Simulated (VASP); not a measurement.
# YTiTe3 (Pm-3m) in VASP: a series of runs, part 2 of 2

VASP 6.6.1. The steps go on from the part before.

## (3) Single point, PBE

This run uses another cell than the first one, of 30.56 Å³/atom.

INCAR reads:

```
SYSTEM = YTiTe3
  ALGO = Normal
  EDIFF = 1E-6
  ENCUT = 520
  GGA = PE
  ISIF = 2
  ISMEAR = 0
  LASPH = .TRUE.
  LCHARG = .TRUE.
  LELF = .TRUE.
  LREAL = .FALSE.
  LVHAR = .TRUE.
  LWAVE = .FALSE.
  NBANDS = 28
  NELM = 100
  PREC = Accurate
  SIGMA = 0.1
```

KPOINTS reads:

```
k-points
0
G
  4 4 4
  0 0 0
```

POSCAR reads:

```
YTiTe3
1.0
    5.3459223000      0.0000000000      0.0000000000
    0.0000000000      5.3459223000      0.0000000000
    0.0000000000      0.0000000000      5.3459223000
Y Ti Te
1 1 3
Direct
    0.5000000000      0.5000000000      0.5000000000
    0.0000000000      0.0000000000      0.0000000000
    0.5000000000      0.0000000000      0.0000000000
    0.0000000000      0.5000000000      0.0000000000
    0.0000000000      0.0000000000      0.5000000000
```

Potentials or basis: VASP PAW PBE potentials, release 64 (Y_sv, Ti_sv, Te).

Command:

```
> cat potpaw_PBE.64/Y_sv/POTCAR potpaw_PBE.64/Ti_sv/POTCAR potpaw_PBE.64/Te/POTCAR > POTCAR
> mpirun -np 1 vasp_std > vasp.out
```

OUTCAR:

```text
SYSTEM = YTiTe3
   EDIFF = 1E-6
   ENCUT = 520
   GGA = PE
   ISIF = 2
   ISMEAR = 0
   LASPH = .TRUE.
   LREAL = .FALSE.
   NELM = 100
   PREC = Accurate

 ion  position               nearest neighbor table
   1  0.500  0.500  0.500-   3 3.78   4 3.78   5 3.78   3 3.78   4 3.78   3 3.78   5 3.78   3 3.78
                             4 3.78   5 3.78   4 3.78   5 3.78
   2  0.000  0.000  0.000-   3 2.67   4 2.67   5 2.67   5 2.67   4 2.67   3 2.67
   3  0.500  0.000  0.000-   2 2.67   2 2.67   1 3.78   1 3.78   1 3.78   1 3.78
[... 499 lines left out ...]
  --------------------------------------------------------------------------------------
  -------------------------------------------------------------------------------------
  Total       -0.3190420     -0.3190420     -0.3190420      0.0000000      0.0000000     -0.0000000
  in kB       -3.3457270     -3.3457270     -3.3457270      0.0000000      0.0000000     -0.0000000
  external PRESSURE =      -3.3457270 kB  Pullay stress =       0.0000000 kB

 VOLUME and BASIS-vectors are now :
 -----------------------------------------------------------------------------
  energy-cutoff  :      520.00
  volume of cell :      152.78
      direct lattice vectors                 reciprocal lattice vectors
     5.345922300  0.000000000  0.000000000     0.187058461  0.000000000  0.000000000
     0.000000000  5.345922300  0.000000000     0.000000000  0.187058461  0.000000000
     0.000000000  0.000000000  5.345922300     0.000000000  0.000000000  0.187058461

 POSITION                                       TOTAL-FORCE (eV/Angst)
 -----------------------------------------------------------------------------------
      2.67296      2.67296      2.67296         0.000000      0.000000      0.000000
      0.00000      0.00000      0.00000         0.000000      0.000000      0.000000
      2.67296      0.00000      0.00000         0.000000      0.000000      0.000000
      0.00000      2.67296      0.00000         0.000000      0.000000      0.000000
      0.00000      0.00000      2.67296         0.000000      0.000000      0.000000
 -----------------------------------------------------------------------------------
    total drift:                               -0.000000      0.000000     -0.000000

  FREE ENERGIE OF THE ION-ELECTRON SYSTEM (eV)
  ---------------------------------------------------
  free  energy   TOTEN  =       -25.7946583730 eV

  energy  without entropy=      -25.7672846698  energy(sigma->0) =      -25.78097152
```

OSZICAR:

```text
N       E                     dE             d eps       ncg     rms          rms(c)
DAV:   1     0.295068927762E+03    0.29507E+03   -0.17720E+04   560   0.131E+03
DAV:   2     0.582282187137E+00   -0.29449E+03   -0.28747E+03   604   0.334E+02
DAV:   3    -0.280433317013E+02   -0.28626E+02   -0.28127E+02   908   0.874E+01
DAV:   4    -0.296550033981E+02   -0.16117E+01   -0.15935E+01   928   0.179E+01
DAV:   5    -0.296883620567E+02   -0.33359E-01   -0.33250E-01   828   0.245E+00    0.143E+01
DAV:   6    -0.274906437992E+02    0.21977E+01   -0.26355E+01   696   0.264E+01    0.137E+01
DAV:   7    -0.262264212768E+02    0.12642E+01   -0.21664E+01   804   0.242E+01    0.999E+00
DAV:   8    -0.258650930919E+02    0.36133E+00   -0.15609E+00   704   0.642E+00    0.549E+00
DAV:   9    -0.258361915840E+02    0.28902E-01   -0.12051E+00   792   0.522E+00    0.216E+00
DAV:  10    -0.257942835124E+02    0.41908E-01   -0.24343E-01   784   0.273E+00    0.359E-01
DAV:  11    -0.257950064165E+02   -0.72290E-03   -0.12811E-02   748   0.479E-01    0.200E-01
DAV:  12    -0.257950192331E+02   -0.12817E-04   -0.54007E-03   796   0.257E-01    0.116E-01
DAV:  13    -0.257947205333E+02    0.29870E-03   -0.19815E-03   748   0.220E-01    0.659E-02
DAV:  14    -0.257946653463E+02    0.55187E-04   -0.28244E-04   872   0.790E-02    0.293E-02
DAV:  15    -0.257946600377E+02    0.53086E-05   -0.29089E-05   768   0.243E-02    0.145E-02
DAV:  16    -0.257946594250E+02    0.61273E-06   -0.14609E-05   780   0.195E-02    0.669E-03
DAV:  17    -0.257946583868E+02    0.10381E-05   -0.50941E-06   612   0.125E-02    0.123E-03
DAV:  18    -0.257946583730E+02    0.13803E-07   -0.20680E-07   400   0.276E-03
   1 F= -.25794658E+02 E0= -.25780972E+02  d E =-.273737E-01
```

It took 47 s on 1 thread of Intel Xeon 6975P-C (Granite Rapids), shared host; peak memory 0.26 GiB.

Results:

```yaml
Free_energy: -25.7947 eV
Pressure: -0.3 GPa
Band_gap_on_the_k_mesh: zero (an odd number of electrons rules out a gap without spin polarisation)
```

Caveat: spin-orbit coupling is left out, which moves the levels of the heavy elements.

## (4) Relaxation of cell and atoms, PBE

This run uses another cell than the first one, of 30.56 Å³/atom.

INCAR reads:

```
SYSTEM = YTiTe3
PREC = Accurate
ENCUT = 600
EDIFF = 1E-6
ISMEAR = 0
SIGMA = 0.1
LREAL = .FALSE.
LASPH = .TRUE.
NELM = 100
ALGO = Normal
ISIF = 3
LWAVE = .FALSE.
LCHARG = .FALSE.
GGA = PE
IBRION = 2
NSW = 90
EDIFFG = -0.04
```

KPOINTS reads:

```
Automatic mesh
0
G
  4 4 4
  0 0 0
```

POSCAR is that of step 3.

Command:

```
> cat potpaw_PBE.64/Y_sv/POTCAR potpaw_PBE.64/Ti_sv/POTCAR potpaw_PBE.64/Te/POTCAR > POTCAR
> mpirun -np 1 vasp_std > vasp.out
```

Wall time 86 s (1 thread of Intel Xeon 6975P-C (Granite Rapids), shared host); peak memory 0.37 GiB.

It converged, with:

```yaml
Free_energy: -25.7846 eV
Relaxed_volume: 30.32 Å³/atom
Relaxed_cell: a = 5.332 Å, b = 5.332 Å, c = 5.332 Å, α = 90.00°, β = 90.00°, γ = 90.00°
Space_group_after_relaxing_to_0.1_Å: Pm-3m (No. 221)
Energy_gained_by_relaxing: 0.1 meV/atom
Ionic_steps: 2
Pressure_after_relaxing: 0.1 GPa
```

Step by step:
```tsv
step	energy change (eV)	largest force (eV/Å)	pressure (GPa)	volume (Å³)
1	0.0000	0.0000	-0.28	152.78
2	-0.0006	0.0000	0.14	151.59
```

Final structure:
```
Y Ti Te
1.0
     5.33202    0.00000    0.00000
     0.00000    5.33202    0.00000
     0.00000    0.00000    5.33202
Y Ti Te
1 1 3
Direct
  0.50000 0.50000 0.50000
  0.00000 0.00000 0.00000
  0.50000 0.00000 0.00000
  0.00000 0.50000 0.00000
  0.00000 0.00000 0.50000
```

Levels at points of the mesh, in eV from the Fermi level:
```csv
k point,band 16,band 17,band 18,band 19,band 20,band 21,band 22,band 23,band 24
"(0.00, 0.00, 0.00)",-1.63,-1.63,-0.81,-0.81,-0.81,-0.57,-0.57,-0.57,-0.47
"(0.50, 0.00, 0.00)",-3.21,-3.21,-2.84,-1.16,-1.16,-0.59,0.40,0.67,0.71
"(0.50, 0.50, 0.00)",-3.39,-3.16,-2.73,-2.73,-0.42,0.25,0.54,0.54,0.59
"(0.50, 0.50, 0.50)",-3.37,-3.37,-0.64,0.11,0.11,0.11,0.70,0.70,0.70
```

Caveat: the highest band isn't always empty, so the run may have too few bands; spin-orbit coupling is left out, which moves the levels of the heavy elements.

## (5) Summary

| task | spin | cell | k mesh | cutoff (eV) | gap on the mesh (eV) | pressure (GPa) |
| --- | --- | --- | --- | --- | --- | --- |
| single point | collinear | a = 5.339 Å, 5 atoms | 8 × 8 × 8 | 520 | none | 0.0 |
| single point | off | a = 5.346 Å, 5 atoms | 4 × 4 × 4 | 520 | none | -0.3 |
| relaxation of cell and atoms | off | relaxed from a = 5.346 Å, 5 atoms | 4 × 4 × 4 | 600 | - | 0.1 |

Alike in all rows: level PBE; potentials or basis VASP PAW PBE potentials, release 64 (Y_sv, Ti_sv, Te); smearing gaussian 0.1 eV.

Caveats: spin-orbit coupling is left out, which moves the levels of the heavy elements; the highest band isn't always empty, so the run may have too few bands (at least some runs).

Total energies depend on the potentials used, so only differences within one code and one set of settings carry meaning.

Refining the calculation:

The output of one of the VASP runs behind these results (YTiTe3, PBE, 4×4×4 mesh) holds a warning:

```
Your highest band is occupied at some k-points! Unless you are
performing a calculation for an insulator or semiconductor, without
unoccupied bands, you have included TOO FEW BANDS!! Please increase
the parameter NBANDS in file INCAR to ensure that the highest band
is unoccupied at all k-points. It is always recommended to include
a few unoccupied bands to accelerate the convergence of
molecular-dynamics runs (even for insulators or semiconductors),
since the presence of unoccupied bands improves wavefunction
prediction and helps to suppress 'band-crossings'.
```

With 24 bands the highest one wasn't always empty. A run without an empty band can't tell whether further states should be occupied, and if they should, its results are off.

The run was repeated with this line in the INCAR, all else as before:

```
NBANDS = 34
```

The warning no longer appears.

|  | first run | second run |
| --- | --- | --- |
| energy per atom, σ → 0 (eV) | -5.1540 | -5.1564 |
| relaxed volume per atom (Å³) | 30.32 | 30.28 |
| relaxed length of the first cell vector (Å) | 5.332 | 5.330 |

With the change the energy per atom falls by 0.0024 eV. As far as this setting goes, the second run's values are the better ones. The other settings and the input cell are as before, and weren't tested.

Both runs used VASP 6.6.1, the later one in a build with local bug fixes that don't change this comparison. The second took 143 s on one core of an Intel Xeon Platinum 8375C, on a shared host.
